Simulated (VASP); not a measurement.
A run of VASP 6.6.1 is set up as follows.

File INCAR:

```
PREC = Accurate
ENCUT = 350
EDIFF = 1E-7
ISMEAR = 0
SIGMA = 0.1
LREAL = False
LASPH = True
NELM = 100
ALGO = Fast
ISIF = 2
LWAVE = False
LCHARG = False
GGA = PE
NBANDS = 14
```

Contents of KPOINTS:

```
regular mesh
0
Gamma
  12 12 12
```

The input POSCAR:

```
HfC
1.0
    0.0000000000      2.3250000000      2.3250000000
    2.3250000000      0.0000000000      2.3250000000
    2.3250000000      2.3250000000      0.0000000000
Hf C
1 1
Direct
    0.5000000000      0.5000000000      0.5000000000
    0.0000000000      0.0000000000      0.0000000000
```

Potentials or basis: VASP PAW PBE potentials, recommended.

Launch:

```bash
$ cat potpaw_PBE.64/Hf_pv/POTCAR potpaw_PBE.64/C/POTCAR > POTCAR
$ mpirun -np 1 vasp_std > vasp.out
```

(1) Estimate the pressure.

(2) Estimate the band gap on the k mesh.

Answers

(1) -3.3 GPa.

(2) none (metal or under the smearing width).

The PBE single point behind this (2 atoms in its input) took 9.2 s on one MPI rank of AMD EPYC 9R45 (Zen 5). The host was shared, so the time is rough.

A closer look at the VASP input:

A setting needs another look in the VASP run above. ENCUT = 350 eV lies below the default cutoff (ENMAX) of the C potential. An incomplete basis shows most in the stress, where it acts as a false pressure (Pulay stress), and so also in a relaxed cell. The usual choice for stresses is about 1.3 times the largest ENMAX.

So the calculation was run again with this line in the INCAR, all else as before:

```
ENCUT = 520
```

|  | first run | second run |
| --- | --- | --- |
| pressure (GPa) | -3.28 | -0.42 |

With the change the pressure rises by 2.86 GPa. As far as this setting goes, the second run's values are the better ones. The other settings and the input cell are as before, and weren't tested.

Both runs used VASP 6.6.1, the later one in a build with local bug fixes that don't change this comparison. The second took 15 s on one core of an Intel Xeon 6975P-C, on a shared host.
